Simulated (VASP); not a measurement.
# GdO (Pm-3m) in VASP: notebook

The runs below take GdO through single point, with PBEsol+U.

Everything below comes from runs of VASP 6.6.1. Logs are shortened: lines on timing, memory, paths and dates and some standing lists are left out, and cuts for length are marked.

### 1 The crystal as given

The structure is cubic, space group Pm-3m (No. 221). The conventional cell has a = 2.802 Å, b = 2.802 Å, c = 2.802 Å, α = 90.00°, β = 90.00°, γ = 90.00°. Around Gd (site symmetry m-3m) lie 8 O at 2.43 Å. O (site symmetry m-3m) has 8 Gd at 2.43 Å as nearest neighbours.

The cell comes from a database or a generator and needn't be the stable form of this composition.

### 2 Single point, PBEsol+U, collinear spin, antiferromagnetic start

Input file INCAR:

```
PREC = Accurate ; ENCUT = 520
EDIFF = 1E-7 ; ISMEAR = 0
SIGMA = 0.05 ; LREAL = F
LASPH = T ; NELM = 100
ALGO = Normal ; ISIF = 2
LWAVE = F ; LCHARG = F
ISPIN = 2 ; MAGMOM = 7 -7 0 0
LORBIT = 11 ; LMAXMIX = 6
LDAU = T ; LDAUTYPE = 2
LDAUL = 3 -1 ; LDAUU = 5 0
LDAUJ = 0 0 ; LDAUPRINT = 1
GGA = PS
```

Input file KPOINTS:

```
Automatic mesh
0
Gamma
  7 7 4
```

Input file POSCAR:

```
GdO
1.0
    2.8018137600      0.0000000000      0.0000000000
    0.0000000000      2.8018137600      0.0000000000
    0.0000000000      0.0000000000      5.6036275200
Gd O
2 2
Direct
    0.0000000000      0.0000000000      0.0000000000
    0.0000000000      0.0000000000      0.5000000000
    0.5000000000      0.5000000000      0.2500000000
    0.5000000000      0.5000000000      0.7500000000
```

Potentials or basis: VASP PAW PBE potentials, release 64 (Gd, O).

On the command line:

```sh
$ cat potpaw_PBE.64/Gd/POTCAR potpaw_PBE.64/O/POTCAR > POTCAR
$ mpirun -np 1 vasp_std > vasp.out
```

OUTCAR:

```text
PREC = Accurate
   ENCUT = 520
   EDIFF = 1E-7
   ISMEAR = 0
   LREAL = F
   LASPH = T
   NELM = 100
   ISIF = 2
   ISPIN = 2
   LORBIT = 11
   GGA = PS

 ion  position               nearest neighbor table
   1  0.000  0.000  0.000-   3 2.43   4 2.43   3 2.43   4 2.43   3 2.43   4 2.43   3 2.43   4 2.43
                             2 2.80   2 2.80
   2  0.000  0.000  0.500-   3 2.43   4 2.43   3 2.43   4 2.43   3 2.43   4 2.43   3 2.43   4 2.43
                             1 2.80   1 2.80
   3  0.500  0.500  0.250-   1 2.43   2 2.43   1 2.43   2 2.43   1 2.43   2 2.43   1 2.43   2 2.43

   4  0.500  0.500  0.750-   1 2.43   2 2.43   1 2.43   2 2.43   1 2.43   2 2.43   1 2.43   2 2.43

  LATTYP: Found a simple tetragonal cell.
 ALAT       =     2.8018137600
 C/A-ratio  =     2.0000000000

  Lattice vectors:

 A1 = (   2.8018137600,   0.0000000000,   0.0000000000)
 A2 = (   0.0000000000,   2.8018137600,   0.0000000000)
 A3 = (   0.0000000000,   0.0000000000,   5.6036275200)

Analysis of symmetry for initial positions (statically):
=====================================================================
 Subroutine PRICEL returns following result:

  LATTYP: Found a simple cubic cell.
 ALAT       =     2.8018137600
[... 12 lines left out ...]
 Subroutine GETGRP returns: Found 16 space group operations
 (whereof 16 operations were pure point group operations)
 out of a pool of 16 trial point group operations.

The static configuration has the point symmetry D_4h.

Analysis of symmetry for dynamics (positions and initial velocities):
=====================================================================
 Subroutine PRICEL returns following result:

  LATTYP: Found a simple cubic cell.
 ALAT       =     2.8018137600
[... 12 lines left out ...]
 Subroutine GETGRP returns: Found 16 space group operations
 (whereof 16 operations were pure point group operations)
 out of a pool of 16 trial point group operations.

The dynamic configuration has the point symmetry D_4h.

Analysis of structural, dynamic, and magnetic symmetry:
=====================================================================
 Subroutine PRICEL returns following result:

  LATTYP: Found a simple cubic cell.
 ALAT       =     2.8018137600
[... 12 lines left out ...]
 Subroutine GETGRP returns: Found 16 space group operations
 (whereof 16 operations were pure point group operations)
 out of a pool of 16 trial point group operations.

The overall configuration has the point symmetry D_4h.

 Subroutine INISYM returns: Found 16 space group operations
 (whereof 16 operations are pure point group operations),
 and found     2 'primitive' translations

----------------------------------------------------------------------------------------

                                     Primitive cell

  volume of cell :      21.9947

  direct lattice vectors                    reciprocal lattice vectors
     2.801813760  0.000000000  0.000000000     0.356911660  0.000000000  0.000000000
     0.000000000  2.801813760  0.000000000     0.000000000  0.356911660  0.000000000
[... 172 lines left out ...]
  o =  0.0150  v =  0.0000  0.0000  0.0000  0.0000  0.0000  0.0000  0.0000  0.0000  0.0000  0.0000  1.0000 -0.0000  0.0000  0.0000      0.0000  0.0000  0.0000  0.0000  0.0000  0.0000  0.0000  0.0000  0.0000  0.0000  0.0000  0.0000  0.0000  0.0000
  o =  0.0195  v =  0.0000  0.0000  0.0000  0.0000  0.0000  0.0000  0.0000  0.0000  1.0000 -0.0000 -0.0000  0.0000  0.0000 -0.0000      0.0000  0.0000  0.0000  0.0000  0.0000  0.0000  0.0000  0.0000  0.0000  0.0000  0.0000  0.0000  0.0000  0.0000
  o =  0.9903  v = -0.0000  0.0000  0.0000 -1.0000 -0.0000 -0.0000 -0.0000  0.0000  0.0000  0.0000  0.0000  0.0000  0.0000  0.0000      0.0000  0.0000  0.0000  0.0000  0.0000  0.0000  0.0000  0.0000  0.0000  0.0000  0.0000  0.0000  0.0000  0.0000
  o =  0.9904  v = -0.0004  0.0000  0.0007 -0.0000  0.8730  0.0000  0.4878  0.0000  0.0000  0.0000  0.0000  0.0000  0.0000  0.0000      0.0000  0.0000  0.0000  0.0000  0.0000  0.0000  0.0000  0.0000  0.0000  0.0000  0.0000  0.0000  0.0000  0.0000
  o =  0.9904  v =  0.4878  0.0000 -0.8730 -0.0000  0.0007  0.0000  0.0004  0.0000  0.0000  0.0000  0.0000  0.0000  0.0000  0.0000      0.0000  0.0000  0.0000  0.0000  0.0000  0.0000  0.0000  0.0000  0.0000  0.0000  0.0000  0.0000  0.0000  0.0000
  o =  0.9906  v = -0.0000 -0.0000  0.0000 -0.0000 -0.0000  1.0000 -0.0000  0.0000  0.0000  0.0000  0.0000  0.0000  0.0000  0.0000      0.0000  0.0000  0.0000  0.0000  0.0000  0.0000  0.0000  0.0000  0.0000  0.0000  0.0000  0.0000  0.0000  0.0000
  o =  0.9910  v =  0.0038  0.0000  0.0022  0.0000 -0.4878  0.0000  0.8729  0.0000  0.0000  0.0000  0.0000  0.0000  0.0000  0.0000      0.0000  0.0000  0.0000  0.0000  0.0000  0.0000  0.0000  0.0000  0.0000  0.0000  0.0000  0.0000  0.0000  0.0000
  o =  0.9910  v =  0.8729 -0.0000  0.4878 -0.0000  0.0022 -0.0000 -0.0038  0.0000  0.0000  0.0000  0.0000  0.0000  0.0000  0.0000      0.0000  0.0000  0.0000  0.0000  0.0000  0.0000  0.0000  0.0000  0.0000  0.0000  0.0000  0.0000  0.0000  0.0000
  o =  1.0011  v = -0.0000 -1.0000 -0.0000 -0.0000 -0.0000 -0.0000  0.0000  0.0000  0.0000  0.0000  0.0000  0.0000  0.0000  0.0000      0.0000  0.0000  0.0000  0.0000  0.0000  0.0000  0.0000  0.0000  0.0000  0.0000  0.0000  0.0000  0.0000  0.0000

atom =   2  type =  1  l = 3

 onsite density matrix

spin component  1

  0.0097 -0.0000  0.0027  0.0000 -0.0000  0.0000  0.0000
 -0.0000  0.0195 -0.0000 -0.0000 -0.0000 -0.0000  0.0000
  0.0027 -0.0000  0.0081 -0.0000  0.0000  0.0000  0.0000
  0.0000 -0.0000 -0.0000  0.0150  0.0000  0.0000  0.0000
 -0.0000 -0.0000  0.0000  0.0000  0.0081  0.0000 -0.0027
  0.0000 -0.0000  0.0000  0.0000  0.0000  0.0056  0.0000
  0.0000  0.0000  0.0000  0.0000 -0.0027  0.0000  0.0097

spin component  2

  0.9909  0.0000  0.0003 -0.0000  0.0000 -0.0000 -0.0000
  0.0000  1.0011 -0.0000 -0.0000  0.0000  0.0000 -0.0000
  0.0003 -0.0000  0.9905  0.0000  0.0000 -0.0000 -0.0000
 -0.0000 -0.0000  0.0000  0.9903  0.0000  0.0000 -0.0000
  0.0000  0.0000  0.0000  0.0000  0.9905 -0.0000 -0.0003
 -0.0000  0.0000 -0.0000  0.0000 -0.0000  0.9906 -0.0000
 -0.0000 -0.0000 -0.0000 -0.0000 -0.0003 -0.0000  0.9909

 occupancies and eigenvectors

  o =  0.0056  v =  0.0000 -0.0000 -0.0000 -0.0000  0.0000  1.0000  0.0000  0.0000  0.0000  0.0000  0.0000  0.0000  0.0000  0.0000      0.0000  0.0000  0.0000  0.0000  0.0000  0.0000  0.0000  0.0000  0.0000  0.0000  0.0000  0.0000  0.0000  0.0000
  o =  0.0060  v = -0.6013 -0.0000  0.7991 -0.0000  0.0000  0.0000  0.0000  0.0000  0.0000  0.0000  0.0000  0.0000  0.0000  0.0000      0.0000  0.0000  0.0000  0.0000  0.0000  0.0000  0.0000  0.0000  0.0000  0.0000  0.0000  0.0000  0.0000  0.0000
  o =  0.0060  v =  0.0000 -0.0000 -0.0000  0.0000  0.7991 -0.0000  0.6013  0.0000  0.0000  0.0000  0.0000  0.0000  0.0000  0.0000      0.0000  0.0000  0.0000  0.0000  0.0000  0.0000  0.0000  0.0000  0.0000  0.0000  0.0000  0.0000  0.0000  0.0000
  o =  0.0117  v =  0.7991  0.0000  0.6013 -0.0000  0.0004  0.0000 -0.0005  0.0000  0.0000  0.0000  0.0000  0.0000  0.0000  0.0000      0.0000  0.0000  0.0000  0.0000  0.0000  0.0000  0.0000  0.0000  0.0000  0.0000  0.0000  0.0000  0.0000  0.0000
  o =  0.0117  v =  0.0005 -0.0000  0.0004 -0.0000 -0.6013  0.0000  0.7991  0.0000  0.0000  0.0000  0.0000  0.0000  0.0000  0.0000      0.0000  0.0000  0.0000  0.0000  0.0000  0.0000  0.0000  0.0000  0.0000  0.0000  0.0000  0.0000  0.0000  0.0000
  o =  0.0150  v =  0.0000  0.0000  0.0000  1.0000 -0.0000  0.0000  0.0000  0.0000  0.0000  0.0000  0.0000  0.0000  0.0000  0.0000      0.0000  0.0000  0.0000  0.0000  0.0000  0.0000  0.0000  0.0000  0.0000  0.0000  0.0000  0.0000  0.0000  0.0000
  o =  0.0195  v =  0.0000 -1.0000 -0.0000 -0.0000  0.0000 -0.0000 -0.0000  0.0000  0.0000  0.0000  0.0000  0.0000  0.0000  0.0000      0.0000  0.0000  0.0000  0.0000  0.0000  0.0000  0.0000  0.0000  0.0000  0.0000  0.0000  0.0000  0.0000  0.0000
  o =  0.9903  v =  0.0000  0.0000  0.0000  0.0000  0.0000  0.0000  0.0000 -0.0000 -0.0000  0.0000 -1.0000 -0.0000 -0.0000 -0.0000      0.0000  0.0000  0.0000  0.0000  0.0000  0.0000  0.0000  0.0000  0.0000  0.0000  0.0000  0.0000  0.0000  0.0000
  o =  0.9904  v =  0.0000  0.0000  0.0000  0.0000  0.0000  0.0000  0.0000 -0.0001  0.0000  0.0002  0.0000 -0.8730 -0.0000 -0.4878      0.0000  0.0000  0.0000  0.0000  0.0000  0.0000  0.0000  0.0000  0.0000  0.0000  0.0000  0.0000  0.0000  0.0000
  o =  0.9904  v =  0.0000  0.0000  0.0000  0.0000  0.0000  0.0000  0.0000 -0.4878 -0.0000  0.8730  0.0000  0.0002  0.0000  0.0001      0.0000  0.0000  0.0000  0.0000  0.0000  0.0000  0.0000  0.0000  0.0000  0.0000  0.0000  0.0000  0.0000  0.0000
  o =  0.9906  v =  0.0000  0.0000  0.0000  0.0000  0.0000  0.0000  0.0000 -0.0000  0.0000  0.0000  0.0000  0.0000 -1.0000  0.0000      0.0000  0.0000  0.0000  0.0000  0.0000  0.0000  0.0000  0.0000  0.0000  0.0000  0.0000  0.0000  0.0000  0.0000
  o =  0.9910  v =  0.0000  0.0000  0.0000  0.0000  0.0000  0.0000  0.0000  0.0012 -0.0000  0.0007  0.0000 -0.4878  0.0000  0.8730      0.0000  0.0000  0.0000  0.0000  0.0000  0.0000  0.0000  0.0000  0.0000  0.0000  0.0000  0.0000  0.0000  0.0000
  o =  0.9910  v =  0.0000  0.0000  0.0000  0.0000  0.0000  0.0000  0.0000  0.8730 -0.0000  0.4878 -0.0000  0.0007 -0.0000 -0.0012      0.0000  0.0000  0.0000  0.0000  0.0000  0.0000  0.0000  0.0000  0.0000  0.0000  0.0000  0.0000  0.0000  0.0000
  o =  1.0011  v =  0.0000  0.0000  0.0000  0.0000  0.0000  0.0000  0.0000 -0.0000 -1.0000 -0.0000  0.0000  0.0000 -0.0000 -0.0000      0.0000  0.0000  0.0000  0.0000  0.0000  0.0000  0.0000  0.0000  0.0000  0.0000  0.0000  0.0000  0.0000  0.0000

 number of electron      47.9999986 magnetization       0.0000000

 Free energy of the ion-electron system (eV)
  ---------------------------------------------------
  ext. energy  EPLUGINS =         0.00000000
  ---------------------------------------------------
  free energy    TOTEN  =       -42.06244976 eV

  energy without entropy =      -42.05897169  energy(sigma->0) =      -42.06071072

 E-fermi :   8.6081     XC(G=0): -13.8427

 val. band max:        8.6033171166   @ k =   0.2857   0.0000   0.0000
 cond. band min:       8.6162171627   @ k =   0.0000   0.0000   0.5000
 fundamental gap:      0.0129000461
 Fermi energy:         8.6081305774

 spin component 1

 k-point     1 :       0.0000    0.0000    0.0000
  band No.  band energies     occupation
      1     -37.4923      1.00000
      2     -34.3701      1.00000
      3     -17.2071      1.00000
      4     -13.5096      1.00000
      5     -13.5096      1.00000
      6     -12.5672      1.00000
[... 1481 lines left out ...]
     27      10.6065      0.00000
     28      10.7691      0.00000

 [... further k-points ...]
[... 5 lines left out ...]
  --------------------------------------------------------------------------------------
  -------------------------------------------------------------------------------------
  Total       11.8726463     11.8726463     10.7283114      0.0000000      0.0000000      0.0000000
  in kB      432.4245322    432.4245322    390.7456624      0.0000000      0.0000000      0.0000000
  external PRESSURE =     418.5315756 kB  Pullay stress =       0.0000000 kB

 VOLUME and BASIS-vectors are now :
 -----------------------------------------------------------------------------
  energy-cutoff  :      520.00
  volume of cell :       43.99
      direct lattice vectors                 reciprocal lattice vectors
     2.801813760  0.000000000  0.000000000     0.356911660  0.000000000  0.000000000
     0.000000000  2.801813760  0.000000000     0.000000000  0.356911660  0.000000000
     0.000000000  0.000000000  5.603627520     0.000000000  0.000000000  0.178455830

 POSITION                                       TOTAL-FORCE (eV/Angst)
 -----------------------------------------------------------------------------------
      0.00000      0.00000      0.00000         0.000000      0.000000     -0.000000
      0.00000      0.00000      2.80181         0.000000      0.000000      0.000000
      1.40091      1.40091      1.40091         0.000000      0.000000     -0.000000
      1.40091      1.40091      4.20272         0.000000      0.000000     -0.000000
 -----------------------------------------------------------------------------------
    total drift:                                0.000000     -0.000000      0.000000

  FREE ENERGIE OF THE ION-ELECTRON SYSTEM (eV)
  ---------------------------------------------------
  free  energy   TOTEN  =       -42.0624497639 eV

  energy  without entropy=      -42.0589716854  energy(sigma->0) =      -42.06071072

 total charge

# of ion       s       p       d       f       tot
--------------------------------------------------
    1        2.029   5.607   0.959   7.010  15.606
    2        2.029   5.607   0.959   7.010  15.606
    3        1.550   3.496   0.000   0.000   5.045
    4        1.550   3.496   0.000   0.000   5.045
--------------------------------------------------
tot          7.158  18.206   1.919  14.020  41.303

 magnetization (x)

# of ion       s       p       d       f       tot
--------------------------------------------------
    1       -0.002  -0.070   0.172   6.864   6.964
    2        0.002   0.070  -0.172  -6.864  -6.964
    3        0.000   0.000   0.000   0.000   0.000
    4        0.000   0.000   0.000   0.000   0.000
--------------------------------------------------
tot          0.000   0.000   0.000   0.000   0.000
```

It took 3.8 min on 1 thread of Intel Xeon Platinum 8488C (Sapphire Rapids), shared host; peak memory 0.22 GiB.

What came out:

| Item | Value |
| --- | --- |
| Free energy | -42.0624 eV |
| Pressure | 41.9 GPa |
| Band gap on the k mesh | none (metal or under the smearing width) |
| Net moment | 0.00 μB per cell |
| Site moments | Gd +6.96, -6.96; O +0.00 μB |
| Valence electrons inside the program's atomic spheres | Gd 15.61; O 5.04 |

Eigenvalues of the final occupation matrices:
| site | spin | trace | eigenvalues |
| --- | --- | --- | --- |
| site 1 f | 1 | 6.94 | 0.99 0.99 0.99 0.99 0.99 0.99 1.00 |
| site 1 f | 2 | 0.08 | 0.01 0.01 0.01 0.01 0.01 0.01 0.02 |
| site 2 f | 1 | 0.08 | 0.01 0.01 0.01 0.01 0.01 0.01 0.02 |
| site 2 f | 2 | 6.94 | 0.99 0.99 0.99 0.99 0.99 0.99 1.00 |

Caveat: the pressure on the cell as given is tens of GPa; the PAW data sets were made with another functional, which shifts forces and pressure a little; spin-orbit coupling is left out, which moves the levels of the heavy elements. The state reached can hang on the start; a lower one may exist.

### 3 Single point, PBEsol+U, collinear spin, ferrimagnetic start

This run uses another cell than the first one, of the same volume but with other edges.

Input file INCAR:

```
SYSTEM = GdO
PREC = Accurate ; ENCUT = 520
EDIFF = 1E-6 ; ISMEAR = 0
SIGMA = 0.05 ; LREAL = .False.
LASPH = .True. ; NELM = 120
ALGO = Normal ; ISIF = 2
LWAVE = .False. ; LCHARG = .False.
ISPIN = 2 ; MAGMOM = 7 -3.5 0 0
LORBIT = 11 ; LMAXMIX = 6
LDAU = .True. ; LDAUTYPE = 2
LDAUL = 3 -1 ; LDAUU = 5 0
LDAUJ = 0 0 ; LDAUPRINT = 1
GGA = PS
```

Input file KPOINTS:

```
regular mesh
0
Gamma
  6 6 6
  0 0 0
```

Input file POSCAR:

```
GdO
1.0
    0.0000000000      2.8018137600      2.8018137600
    2.8018137600      0.0000000000      2.8018137600
    2.8018137600      2.8018137600      0.0000000000
Gd O
2 2
Direct
    0.0000000000      0.0000000000      0.0000000000
    0.5000000000      0.5000000000      0.5000000000
    0.2500000000      0.2500000000      0.2500000000
    0.7500000000      0.7500000000      0.7500000000
```

Potentials or basis: VASP PAW PBE potentials, release 64 (Gd, O).

On the command line:

```sh
$ cat potpaw_PBE.64/Gd/POTCAR potpaw_PBE.64/O/POTCAR > POTCAR
$ mpirun -np 1 vasp_std > vasp.out
```

It took 2 min on 1 thread of Intel Xeon Platinum 8488C (Sapphire Rapids), shared host; peak memory 0.21 GiB.

Results (log left out):

```
Free energy                                           : -41.9426 eV
Pressure                                              : 41.4 GPa
Band gap on the k mesh                                : none (metal or under the smearing width)
Net moment                                            : 0.00 μB per cell
Site moments                                          : Gd +6.87, -6.87; O -0.00 μB
Valence electrons inside the program's atomic spheres : Gd 15.61; O 5.05
```

Levels at points of the mesh, in eV from the Fermi level:
Spin up:
| k point | band 22 | band 23 | band 24 | band 25 | band 26 | band 27 |
| --- | --- | --- | --- | --- | --- | --- |
| (0.00, 0.00, 0.00) | -4.56 | -4.56 | -3.19 | -3.19 | 2.57 | 2.57 |
| (0.50, 0.00, 0.00) | -6.07 | -5.73 | 1.29 | 1.29 | 1.93 | 2.35 |
| (0.50, 0.50, 0.00) | -5.70 | -4.67 | -1.63 | -0.66 | 0.35 | 2.14 |
Spin down:
| k point | band 21 | band 22 | band 23 | band 24 | band 25 | band 26 | band 27 | band 28 |
| --- | --- | --- | --- | --- | --- | --- | --- | --- |
| (0.00, 0.00, 0.00) | -4.56 | -4.56 | -4.56 | -3.19 | -3.19 | 2.57 | 2.57 | 2.57 |
| (0.50, 0.00, 0.00) | -6.30 | -6.07 | -5.73 | 1.29 | 1.29 | 1.93 | 2.35 | 2.35 |
| (0.50, 0.50, 0.00) | -5.70 | -5.70 | -4.67 | -1.63 | -0.66 | 0.35 | 2.14 | 2.47 |

Eigenvalues of the final occupation matrices:
```
    site  spin  trace                         eigenvalues
site 1 f     1   6.94  0.99 0.99 0.99 0.99 0.99 0.99 1.00
site 1 f     2   0.09  0.01 0.01 0.01 0.02 0.02 0.02 0.02
site 2 f     1   0.09  0.01 0.01 0.01 0.02 0.02 0.02 0.02
site 2 f     2   6.94  0.99 0.99 0.99 0.99 0.99 0.99 1.00
```

Caveat: the pressure on the cell as given is tens of GPa; the PAW data sets were made with another functional, which shifts forces and pressure a little; spin-orbit coupling is left out, which moves the levels of the heavy elements.

[end of part 1 of 2]

The «fundamental gap» in VASP's log is the distance between the sampled levels on either side of the Fermi energy, which even a metal has on a finite mesh.
